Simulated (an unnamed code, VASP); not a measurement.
# Cross-check of TiTe2 between VASP and the unnamed code, part 2 of 2

Wanted: the spread between two codes on one cell, functional and k mesh. The cell is taken from a series of runs on this material, whose earlier steps may have relaxed, scaled, displaced or heated it; both programs get it as it stands.

VASP 6.6.1 and the unnamed code.

So far: The starting structure; VASP: zone-centre phonons, PBE, pair 1.

**3. The unnamed code: zone-centre phonons, PBE, pair 1**

Level of this step: the unnamed code beside VASP: Kohn-Sham DFT, plane waves, PBE (unnamed code).

The unnamed code runs on its PAW soft_1 files.

The same cell, functional, mesh and smearing now go to the unnamed code, which takes its cutoff from its data sets.

Contents of input.yaml:

```yaml
crystal:
  lattice:
    - [3.7539879042, 0.0, 0.0]
    - [-1.8769939521, 3.3810908462, 0.0]
    - [0.0, 0.0, 30.424]
  atoms:
    - { symbol: Ti, position: [0.0, 0.0, 0.328687878] }
    - { symbol: Te, position: [0.3304466737, 0.6608933474, 0.3848623702] }
    - { symbol: Te, position: [0.6695533263, 0.3391066526, 0.2725133858] }
  periodic: [true, true, false]
kpoints:
  mp_grid: { grid: [12, 12, 1] }
hamiltonian:
  xc: pbe
  pseudopotentials: { kind: paw, paw: { folder: soft_1 } }
scf:
  occupations: { method: methfessel_paxton, width: 0.2 }
output:
  eigenvalues: true
phonons:
  method: dfpt
```

Command:

```sh
$ dft run input.yaml --threads 8 --pin off --max-ram 16384MiB --backend cpu --events-out ev --progress --plain --runs-dir out
```

Numbers of over 12 decimals in the logs are rounded to 6 here.

What it wrote:

```text
Warning: crystal.symmetry: narrowed to the stabiliser of the run's FFT grids — unitary ops 4 → 2. A phonons.method: dfpt run fills in the rows of the dynamical matrix that it does not solve by its symmetry operations, which is exact only for operations that map its FFT grids onto themselves: filled in by any other, the frequencies could depend on the order in which like atoms are typed, or, by more than the grids' own error, on where the crystal sits among the grids' points. Excluded: 2 operations. The run can therefore solve more perturbations, solve them on more k-points, or both, and cost more. [rest of the remark cut]
Engine: dft, x86_64-unknown-linux-gnu
Pseudopotentials: kind: paw
Pseudopotential: Ti, paw, valence charge 12, recommended cutoff 420 eV (normal), soft_1/Ti.paw
Pseudopotential: Te, paw, valence charge 16, recommended cutoff 420 eV (normal), soft_1/Te.paw
Functional definition: PBE
  parameter kappa = 0.804
  parameter beta = 0.066725
  exchange = pbe_x(kappa = kappa, mu = beta*pi^2/3)
  correlation = pbe_c(beta = beta)
Crystal: 3 atoms, lattice volume = 386.159 Å³
Basis set: ecut = 420 eV, 7585 PW (Γ), exchange–correlation on 54×54×432 points (8 copies of the dense FFT grid, shifted against one another)
Bands: 27, of which v1, the nominal top of the filled ones, is band 22 counted from 1 (21 counted from 0)
Symmetry: 4 space group operations
k-points: 43 of 144 (irreducible under 2 space group operations, time reversal used)
Non-local potential: Ti, projectors of the file, l = 0: 3, l = 1: 2, l = 2: 3, l = 3: 1
Non-local potential: Te, projectors of the file, l = 0: 2, l = 1: 2, l = 2: 2, l = 3: 1
PAW form: soft (Blöchl's): semilocal exchange-correlation on the pseudo side does not see the compensation charge
PAW one-centre angular grid: Ti, 590 points (default); XC on 64 Gauss nodes
PAW one-centre angular grid: Te, 590 points (default); XC on 64 Gauss nodes
Initial density: superposition of atomic densities (neutral atoms: chi_scale 0, normalization atom)
Initial wavefunctions: pseudopotential atomic-orbital guess
Functional: x = pbe(κ = 0.804, μ = 0.219515), c = pbe(β = 0.066725)
iter 1 solved again at ethr=2.73e-3 eV; its pass at ethr=3.10e-3 eV (dr2=1.20e0 eV) is discarded
SCF iter   1: F=—  HF=-16462.092633 eV  |F-HF|=—  |Δ(HF+E_count)|=         —  Δρ=1.40e-2  dr2=1.20e0  ethr=2.73e-3  ⟨swp⟩=1.3  Hψ=9025  notcnv=0
preconditioner: auto → LDOS  [metal: Δε(μ)=0.009 eV  Ē_g=6.147 eV  σ=0.200 eV  W_gap=0.04  n_scr=24 (ndim 8)  ℏωp=7.6 eV  f_vac=0.746  D(μ)=1.13/eV (n_scr^D=6)  β→1.0]
SCF iter   2: F=—  HF=-16462.312771 eV  |F-HF|=—  |Δ(HF+E_count)|=   2.20e-1  S|Δr|=    0.00e0  Δρ=1.03e-2  dr2=2.48e0  ethr=2.73e-3  ⟨swp⟩=4.7  Hψ=3078  notcnv=0
SCF iter   3: F=—  HF=-16461.833800 eV  |F-HF|=—  |Δ(HF+E_count)|=   4.79e-1  S|Δr|=    0.00e0  Δρ=3.36e-3  dr2=1.07e-1  ethr=2.73e-3  ⟨swp⟩=3.9  Hψ=2972  notcnv=0
SCF iter   4: F=—  HF=-16461.827187 eV  |F-HF|=—  |Δ(HF+E_count)|=   6.61e-3  S|Δr|=    0.00e0  Δρ=1.82e-3  dr2=2.07e-2  ethr=2.43e-4  ⟨swp⟩=2.6  Hψ=1703  notcnv=0
SCF iter   5: F=—  HF=-16461.824579 eV  |F-HF|=—  |Δ(HF+E_count)|=   2.61e-3  S|Δr|=    0.00e0  Δρ=4.01e-4  dr2=7.71e-4  ethr=4.71e-5  ⟨swp⟩=2.2  Hψ=1492  notcnv=0
SCF iter   6: F=—  HF=-16461.824508 eV  |F-HF|=—  |Δ(HF+E_count)|=   7.09e-5  S|Δr|=    0.00e0  Δρ=8.15e-5  dr2=3.47e-5  ethr=1.75e-6  ⟨swp⟩=3.4  Hψ=2444  notcnv=0
SCF iter   7: F=—  HF=-16461.824532 eV  |F-HF|=—  |Δ(HF+E_count)|=   2.42e-5  S|Δr|=    0.00e0  Δρ=2.10e-5  dr2=2.25e-6  ethr=7.88e-8  ⟨swp⟩=2.5  Hψ=2199  notcnv=0
SCF iter   8: F=—  HF=-16461.824598 eV  |F-HF|=—  |Δ(HF+E_count)|=   6.55e-5  S|Δr|=    0.00e0  Δρ=4.82e-6  dr2=2.07e-7  ethr=5.12e-9  ⟨swp⟩=3.2  Hψ=2017  notcnv=0
SCF iter   9: F=—  HF=-16461.824598 eV  |F-HF|=—  |Δ(HF+E_count)|=   1.29e-7  S|Δr|=    0.00e0  Δρ=6.47e-7  dr2=5.57e-9  ethr=4.69e-10  ⟨swp⟩=2.1  Hψ=1638  notcnv=0
SCF iter  10: F=—  HF=-16461.824598 eV  |F-HF|=—  |Δ(HF+E_count)|=   1.14e-8  S|Δr|=    0.00e0  Δρ=1.47e-7  dr2=1.71e-10  ethr=1.27e-11  ⟨swp⟩=3.6  Hψ=2415  notcnv=0
SCF iter  11: F=—  HF=-16461.824598 eV  |F-HF|=—  |Δ(HF+E_count)|=   1.32e-9  S|Δr|=    0.00e0  Δρ=4.93e-8  dr2=2.54e-11  ethr=1.00e-12  ⟨swp⟩=2.3  Hψ=1730  notcnv=0
SCF iter  12: F=-16461.824598 eV  HF=-16461.824598 eV  |F-HF|=4.73e-11  |Δ(HF+E_count)|=  2.26e-10  S|Δr|=    0.00e0  Δρ=1.53e-8  dr2=1.11e-12  ethr=1.00e-12  ⟨swp⟩=13.5  Hψ=8246  notcnv=0
SCF 1 converged in 12 iterations: F = -16461.824598 eV  dr2 = 1.11e-12
  greatest PAW one-centre occupation: 0.999 electrons in one spin orbital (limit 2), on the Ti atom at site 0 (counted from 0), in its partial waves of l = 0
DFPT response loops at Γ: preconditioner auto → none (partly filled bands, converged f_vac=0.752); β = 0.50; Broyden in place of MSR1
SCF converged after 12 iterations
Stability not checked: this state was not tested for a lower state beside it, because cold or Methfessel-Paxton smearing, or corrected tetrahedra, fill the levels in a way that the test cannot read (fill_not_monotonic; see scf.lower_state_search)
Free energy (F): -16461.824598 eV
Harris-Foulkes:  -16461.824598 eV  (|F-HF|=4.73e-11)
Internal energy: -16461.827072 eV  (E = F + TS)
E sigma→0 (E₀):  -16461.825216 eV
Entropy (-TS):   0.002474 eV (0.825 meV/atom)
Fermi energy:    -4.907830 eV
--- Per-component energies (eV) ---
  E_band       = -1330.781303
  E_kinetic    = 622.167970
  E_local      = -84650.361970  (includes V_loc(G=0)·N_el)
  E_nonlocal   = 193.086289
  E_hartree    = 41909.628692
  E_xc         = -359.741473
  E_vxc        = -347.516271  (∫ρ·V_xc dr)
  E_paw        = -10385.634767  (= ΣΔE_a)
  E_vpaw       = -967.414784  (= ΣTr[D̂ρ^β])
  E_aug_tail   = 0.000105  (compensation charges beyond the density's cutoff)
  E_ewald      = 36209.028082
  E_smearing   = 0.002474  (= −TS)
  E_closure    = -0.000000  (closes the sum)
  Σ components = -16461.824598   (vs F -16461.824598, Δ=0.00e0)
--- Band table (eV; the first three rows and the last of 43) ---
  k-point 0: bands = [... 18 lower, -6.4080, -6.1355, -4.6270, -4.4949, -4.3528, -4.1384, -3.8201, -1.7550, ... 1 higher]
  k-point 1: bands = [... 18 lower, -6.3938, -5.9217, -5.1623, -4.6948, -4.5051, -3.8925, -3.6800, -2.1815, ... 1 higher]
  k-point 2: bands = [... 18 lower, -6.3653, -6.2408, -5.7367, -5.0253, -4.6165, -3.7247, -3.5361, -2.7363, ... 1 higher]
  k-point 42: bands = [... 18 lower, -7.4883, -7.0989, -7.0599, -6.4721, -4.1548, -3.8700, -3.5934, -2.9999, ... 1 higher]
--- Phonons (Γ-DFPT): 9 representative perturbations + reference, on 43 of 144 k-points (Σ response iterations 42) ---
  ASR residual: 6.039e-5 → 0.000e0 eV/Å²; symmetrization residual: 3.059e-5 eV/Å²
  The last average, over the group as it would stand without the narrowing to the FFT grids, took up to 4.404e-6 eV/Å² of the zone centre's force constants
  ASR residual per site (eV/Å²): 6.04e-5 3.12e-5 2.88e-5
  Γ frequencies (cm⁻¹): 0.00 0.00 0.00 91.69 92.68 130.87 135.20 139.97 248.91
  non-analytic LO–TO correction: not included (Born effective charges unavailable; polar crystals: no LO–TO splitting at Γ)
```

The job ended after 27 s (8 threads of AMD EPYC 9B45 (Zen 5), shared host; peak memory 2.1 GiB).

**4. Side by side**

Known differences besides the potentials themselves: the unnamed code cuts the interaction across the vacuum, VASP repeats the sheet with a dipole correction (LDIPOL); the data sets hold 44 valence electrons in the unnamed code (on its PAW soft_1 files) and 24 in VASP; the cutoff is 420 eV in the unnamed code and 500 eV in VASP. Total energies have different zeros and are not compared.

Both answers:

| quantity | unnamed code | VASP | difference |
| --- | --- | --- | --- |
| frequency 9 of the sorted lists (cm⁻¹) | 248.9 | 379.1 | -130.2 |

That frequency is where the two lists differ most. Here are all the zone-centre modes by rising frequency (cm⁻¹; imaginary ones negative). Three are rigid translations and should lie at zero:

| program | modes |
| --- | --- |
| unnamed code | 0.0, 0.0, 0.0, 91.7, 92.7, 130.9, 135.2, 140.0, 248.9 |
| VASP | -101.1, -0.2, -0.1, 91.7, 93.0, 130.9, 135.7, 142.7, 379.1 |

Not compared: the zone-centre modes one by one (VASP has an acoustic mode far from zero). Where the cell holds vacuum, a pressure given here is an average over it and none of the material.

**5. VASP: zone-centre phonons, PBE, pair 2**

Second derivatives magnify differences that forces hide, and they need a tight electronic threshold.

Contents of INCAR:

```
SYSTEM = TiTe2
PREC = Accurate
ENCUT = 500
EDIFF = 1E-08
NELM = 120
ISMEAR = 1
SIGMA = 0.2
LREAL = .FALSE.
ALGO = Normal
GGA = PE
NBANDS = 18
LASPH = .TRUE.
LORBIT = 11
LWAVE = .FALSE.
LCHARG = .FALSE.
ISIF = 2
LDIPOL = .TRUE.
IDIPOL = 3
DIPOL = 0.5 0.5 0.329
LVHAR = .TRUE.
IBRION = 8
GGA_COMPAT = .FALSE.
NELMDL = -8
KPAR = 2
```

Contents of POSCAR:

```
TiTe2
1.0
    3.9416872993      0.0000000000      0.0000000000
   -1.9708436496      3.2510488906      0.0000000000
    0.0000000000      0.0000000000     30.4240000000
Ti Te
1 2
Direct
    0.0000000000      0.0000000000      0.3286878780
    0.3372201310      0.6744402620      0.3845896487
    0.6627798690      0.3255597380      0.2727861073
```

Contents of KPOINTS:

```
Automatic mesh
0
Gamma
12 12 1
0 0 0
```

The projector-augmented-wave data sets are Ti_sv and Te (PBE family, release 64).

Command:

```sh
$ mpirun -np 2 vasp_std
```

What it wrote:

```text
[... set-up lines as in an earlier step ...]
 entering main loop
       N       E                     dE             d eps       ncg     rms          rms(c)
DAV:   1     0.147985880123E+03    0.14799E+03   -0.97653E+03  1892   0.928E+02
DAV:   2     0.138583748938E+01   -0.14660E+03   -0.14359E+03  2032   0.219E+02
DAV:   3    -0.175625711970E+02   -0.18948E+02   -0.18824E+02  2812   0.710E+01
DAV:   4    -0.186407404040E+02   -0.10782E+01   -0.10739E+01  2176   0.169E+01
[...]
DAV:  31    -0.161464290542E+02   -0.48886E-07    0.39336E-10  1192   0.130E-04    0.445E-05
DAV:  32    -0.161464290783E+02   -0.24084E-07    0.50084E-10  1182   0.103E-04    0.283E-05
DAV:  33    -0.161464290834E+02   -0.51346E-08    0.84665E-10   990   0.548E-05
   1 F= -.16146429E+02 E0= -.16147632E+02  d E =0.360763E-02
 Linear response reoptimize wavefunctions to high precision
DAV:   1    -0.161464290860E+02   -0.26157E-08    0.88008E-10  1182   0.204E-05
DAV:   2    -0.161464290861E+02   -0.43656E-10    0.88930E-10   972   0.766E-06
 Linear response DOF=           6
 Linear response progress:
[...]
RMM:  14    -0.419956377588E-01   -0.63190E-08   -0.20533E-07  4222   0.104E-04    0.985E-06
RMM:  15    -0.419956613482E-01   -0.23589E-07    0.64310E-08  4033   0.658E-05    0.475E-06
RMM:  16    -0.419956577639E-01    0.35843E-08   -0.24778E-08  4228   0.420E-05    0.268E-06
 first order change of Fermi-energy  -0.59131E-02
 force on displaced ion       2 direction 2 :  -0.000  -2.707  -0.325
 Linear response progress:
  Degree of freedom:   6/  6
       N       E                     dE             d eps       ncg     rms          rms(c)
RMM:   1    -0.101879852779E+00   -0.10188E+00   -0.62409E-02  3293   0.209E+00
RMM:   2    -0.773034075905E-01    0.24576E-01   -0.18250E-02  3286   0.546E-01    0.259E-01
RMM:   3    -0.734304861022E-01    0.38729E-02   -0.14409E-02  3169   0.439E-01    0.157E-01
RMM:   4    -0.723517038333E-01    0.10788E-02   -0.17769E-03  2955   0.278E-01    0.894E-02
[...]
RMM:  26    -0.726253126257E-01   -0.30294E-07   -0.10020E-07  3489   0.172E-05    0.458E-07
RMM:  27    -0.726253414884E-01   -0.28863E-07   -0.63451E-09  3279   0.167E-05    0.438E-07
RMM:  28    -0.726253463400E-01   -0.48517E-08   -0.90866E-08  2557   0.160E-05    0.108E-07
 first order change of Fermi-energy   0.15720E+00
 force on displaced ion       2 direction 3 :  -0.000  -0.365  -2.355
 Linear response finished
```

OUTCAR, selected parts (step 5):

```text
  Total       -1.6245705     -0.3925101      0.0156598     -0.0000000      0.0037200      0.0000000
  in kB       -6.6761664     -1.6130187      0.0643537     -0.0000000      0.0152873      0.0000000
  external PRESSURE =      -2.7416105 kB  Pullay stress =       0.0000000 kB

 POSITION                                       TOTAL-FORCE (eV/Angst)
 -----------------------------------------------------------------------------------
      0.00000      0.00000     10.00000         0.000000      0.000000      0.000000
      0.00000      2.19264     11.70076         0.000000      0.001360      0.008279
      1.97084      1.05841      8.29924        -0.000000     -0.001360     -0.008279
 -----------------------------------------------------------------------------------
    total drift:                               -0.000002     -0.000001     -0.000018

[... 1 part as in an earlier step ...]

[... 1 further part left out ...]
```

**6. The unnamed code: zone-centre phonons, PBE, pair 2**

The same cell, functional, mesh and smearing now go to the unnamed code, which takes its cutoff from its data sets.

The cell is taken from a series of runs on this material, whose earlier steps may have relaxed, scaled, displaced or heated it; both programs get it as it stands.

input.yaml, the sections that differ from step 3:

```yaml
crystal:
  lattice:
    - [3.9416872993, 0.0, 0.0]
    - [-1.9708436496, 3.2510488906, 0.0]
    - [0.0, 0.0, 30.424]
  atoms:
    - { symbol: Ti, position: [0.0, 0.0, 0.328687878] }
    - { symbol: Te, position: [0.337220131, 0.674440262, 0.3845896487] }
    - { symbol: Te, position: [0.662779869, 0.325559738, 0.2727861073] }
  periodic: [true, true, false]
# kpoints, hamiltonian, scf, output, phonons: as in step 3
```

Command:

```sh
$ dft run input.yaml --threads 8 --pin off --max-ram 16384MiB --backend cpu --events-out ev --progress --plain --runs-dir out
```

What it wrote:

```text
[...]
Crystal: 3 atoms, lattice volume = 389.872 Å³
Basis set: ecut = 420 eV, 7693 PW (Γ), exchange–correlation on 54×54×432 points (8 copies of the dense FFT grid, shifted against one another)
Bands: 27, of which v1, the nominal top of the filled ones, is band 22 counted from 1 (21 counted from 0)
Symmetry: 4 space group operations
[...]
k-point 2: bands = [... 18 lower, -6.6752, -6.0212, -5.6136, -5.4163, -4.5268, -3.7807, -3.7661, -2.6447, ... 1 higher]
  k-point 42: bands = [... 18 lower, -7.6033, -7.1919, -7.0617, -6.4098, -4.1093, -3.8906, -3.8212, -2.9331, ... 1 higher]
[...]
ASR residual: 2.117e-4 → 0.000e0 eV/Å²; symmetrization residual: 8.038e-5 eV/Å²
[...]
ASR residual per site (eV/Å²): 2.12e-4 1.09e-4 1.01e-4
  Γ frequencies (cm⁻¹): 0.00 0.00 0.00 91.43 92.89 130.50 131.37 139.67 245.93
[...]
[key lines of the parts left out:]
SCF converged after 12 iterations
Free energy (F): -16461.810736 eV
Fermi energy:    -4.922729 eV
```

The job ended after 28 s (8 threads of AMD EPYC 9B45 (Zen 5), shared host; peak memory 2.1 GiB).

**7. Side by side**

What differs besides the data sets and the points named for the pairs above, as far as they apply: the data sets hold 44 valence electrons in the unnamed code (on its PAW soft_1 files) and 24 in VASP. Total energies have different zeros and are not compared.

Compared:

| quantity | unnamed code | VASP | difference |
| --- | --- | --- | --- |
| frequency 9 of the sorted lists (cm⁻¹) | 245.9 | 376.1 | -130.2 |

That frequency is where the two lists differ most. Here are all the zone-centre modes by rising frequency (cm⁻¹; imaginary ones negative). Three are rigid translations and should lie at zero:

```csv
program,modes
unnamed code,"0.0, 0.0, 0.0, 91.4, 92.9, 130.5, 131.4, 139.7, 245.9"
VASP,"-101.3, -0.5, -0.4, 91.3, 92.9, 130.4, 133.5, 144.5, 376.1"
```

Not compared: the zone-centre modes one by one (VASP has an acoustic mode far from zero). Where the cell holds vacuum, a pressure given here is an average over it and none of the material.

**8. Results**

| Quantity | Value |
| --- | --- |
| difference in frequency 9 of the sorted lists (zone-centre phonons, PBE, pair 1) | -130 cm⁻¹ |
| difference in frequency 9 of the sorted lists (zone-centre phonons, PBE, pair 2) | -130 cm⁻¹ |

**Reading.** The difference in frequency 9 of the sorted lists is -130 cm⁻¹ (zone-centre phonons, PBE, pair 1). The data sets hold unlike numbers of valence electrons (44 in the unnamed code and 24 in VASP), so part of the differences may come from the potentials. What causes the difference of the zone-centre phonons, PBE, pair 1 pair stays open here. What causes the difference of the zone-centre phonons, PBE, pair 2 pair stays open here. How closely two codes agree says nothing of how well the functional describes the real material.

**A fault in the set-up: the dipole correction in a response run**

The input of VASP's phonon run in step 5 combines linear response (IBRION = 8) with the dipole correction (LDIPOL). VASP doesn't warn of that, but in this version the combination can spoil the modes that move atoms along the normal. The modes show it: a free slab can be moved in any direction at no cost, so three of them must be zero, yet only two lie within 10 cm⁻¹ of zero.

The rerun leaves the dipole correction out. Changes to INCAR:

```diff
-LDIPOL = .TRUE.
-IDIPOL = 3
-DIPOL = 0.5 0.5 0.329
-LVHAR = .TRUE.
-KPAR = 2
+KPAR = 16
```

KPAR shares the k points among the ranks. The runs side by side:

| run | LDIPOL |
| --- | --- |
| first run | on |
| rerun | off |
| finite displacements | on |

The modes in cm⁻¹, with imaginary ones negative and each column sorted, so that a row need not be the same vibration throughout:

| no. | first run | rerun | finite displacements | unnamed code, unchanged |
| --- | --- | --- | --- | --- |
| 1 | -101.3 | -0.6 | -0.1 | 0.0 |
| 2 | -0.5 | -0.5 | 0.0 | 0.0 |
| 3 | -0.4 | 0.0 | 0.0 | 0.0 |
| 4 | 91.3 | 91.3 | 91.5 | 91.4 |
| 5 | 92.9 | 92.9 | 93.0 | 92.9 |
| 6 | 130.4 | 130.4 | 130.4 | 130.5 |
| 7 | 133.5 | 131.5 | 131.7 | 131.4 |
| 8 | 144.5 | 144.2 | 140.2 | 139.7 |
| 9 | 376.1 | 245.8 | 245.8 | 245.9 |

Finite displacements (IBRION = 6) are an independent check, and do work with the dipole correction. Row by row, the rerun and that check differ by at most 4.1 cm⁻¹. Differences are taken before rounding. The first run was on 2 MPI ranks of AMD EPYC 7R43 (Zen 3), shared host. The new runs used another build of VASP 6.6.1, on 16 MPI ranks of AMD EPYC (Zen 3) in a virtual machine, shared host.

Other runs of this study shared this setting, and were rerun too (modes are numbered from the lowest):

| run | quantity | first | rerun |
| --- | --- | --- | --- |
| PBE phonon run, first cell vector 3.754 Å | mode 1 (cm⁻¹) | -101.1 | -0.3 |
|  | mode 9 (cm⁻¹) | 379.1 | 248.8 |

Row by row, the first run and the rerun differ most at no. 1 (-101.3 against -0.6 cm⁻¹) and no. 9 (376.1 against 245.8 cm⁻¹). Row by row, the rerun and the unnamed code differ by at most 4.6 cm⁻¹. The new values replace the first ones. The other numbers above are still those of the first settings.

[Lines on the potential files, build, host, timing and source positions are cut from VASP's logs without a mark.]

[Logs are printed without paths, hosts, clocks, repeated set-up lines and the standing remarks that a program may print on its own settings, such as how far it seeks lower states.]

[Hosts, paths, dates, database ids (printed as entryN), source tags and the programs' standing remarks are cut or masked in the printed files.]

[VASP runs that did not converge can be left out without a line of their own.]
